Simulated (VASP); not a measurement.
Write the native input for VASP 6.6.1 that does the following.

| Property | Result |
| --- | --- |
| Task | single point |
| Functional | PBE |
| Potentials or basis | VASP PAW PBE potentials, release 64 (Be, Zn, Te) |
| Cutoff | 520 eV |
| k mesh | 4 × 4 × 2 |
| Occupations | gaussian, width 0.05 eV |
| Spin | no spin polarisation |
| Further INCAR settings | PREC = Normal; LREAL = Auto; ALGO = Fast; EDIFF = 1e-05; NBANDS = 31 |

The structure of Be3ZnTe4 lies in POSCAR:

```
Be3ZnTe4
1.0
    4.0903000000      0.0000000000      0.0000000000
    0.0000000000      4.0903000000      0.0000000000
    0.0000000000      0.0000000000     11.6582900000
Be Zn Te
3 1 4
Direct
    0.5000000000      0.5000000000      0.7394750000
    0.5000000000      0.5000000000      0.2605250000
    0.0000000000      0.0000000000      0.5000000000
    0.0000000000      0.0000000000      0.0000000000
    0.0000000000      0.5000000000      0.8576420000
    0.5000000000      0.0000000000      0.1423580000
    0.5000000000      0.0000000000      0.6195630000
    0.0000000000      0.5000000000      0.3804370000
```

The cell was built by a generator and needn't be a form met in nature.

One way to write it, as run:

INCAR

```
PREC     = Normal         # precision mode
ENCUT    = 520            # plane-wave cutoff, eV
EDIFF    = 1E-5           # SCF threshold, eV
ISMEAR   = 0              # smearing method
SIGMA    = 0.05           # smearing width, eV
LREAL    = Auto         
LASPH    = True           # aspherical terms in the spheres
NELM     = 80             # most SCF steps
ALGO     = Fast           # electronic algorithm
ISIF     = 2              # what is computed and relaxed
LWAVE    = False          # write WAVECAR
LCHARG   = False          # write CHGCAR
GGA      = PE             # functional
NBANDS   = 31             # bands
```

KPOINTS

```
regular mesh
0
Gamma
  4 4 2
```

Potentials or basis: VASP PAW PBE potentials, release 64 (Be, Zn, Te).

Run with:

```console
$ cat potpaw_PBE.64/Be/POTCAR potpaw_PBE.64/Zn/POTCAR potpaw_PBE.64/Te/POTCAR > POTCAR
$ mpirun -np 1 vasp_std > vasp.out
```

It gave:

```yaml
Pressure: 0.1 GPa
Largest_force: 0.031 eV/Å
Band_gap_on_the_k_mesh: 1.95 eV, indirect (least direct gap 1.96 eV)
```

Caveat: spin-orbit coupling is left out, which moves the levels of the heavy elements.

Wall time 32 s on 1 thread of Intel(R) Xeon(R) Platinum 8488C (Sapphire Rapids), with other jobs on the host, peak memory 0.21 GiB.

Refining the calculation:

There is a warning in the output of the VASP run above:

```
You have a (more or less) 'small supercell' and for smaller cells
it is recommended to use the reciprocal-space projection scheme!
The real-space optimization is not efficient for small cells and it
is also less accurate ...
Therefore, set LREAL=.FALSE. in the INCAR file.
```

LREAL = Auto evaluates the projectors on a real-space grid. That approximation is meant to save time in large cells, and LREAL = .FALSE. avoids its error.

The run was repeated with this line in the INCAR, and nothing else changed:

```
LREAL = .FALSE.
```

The warning no longer appears.

|  | first run | second run |
| --- | --- | --- |
| pressure (GPa) | 0.10 | 0.11 |
| gap on the k mesh (eV) | 1.95 | 1.95 |
| largest force on an atom (eV/Å) | 0.031 | 0.023 |

Here the changes are small in absolute terms, which could only be known by checking.

Both runs used VASP 6.6.1, the later one in a build with local bug fixes. The second took 49 s on one core of an Intel Xeon Platinum 8375C, on a shared host.
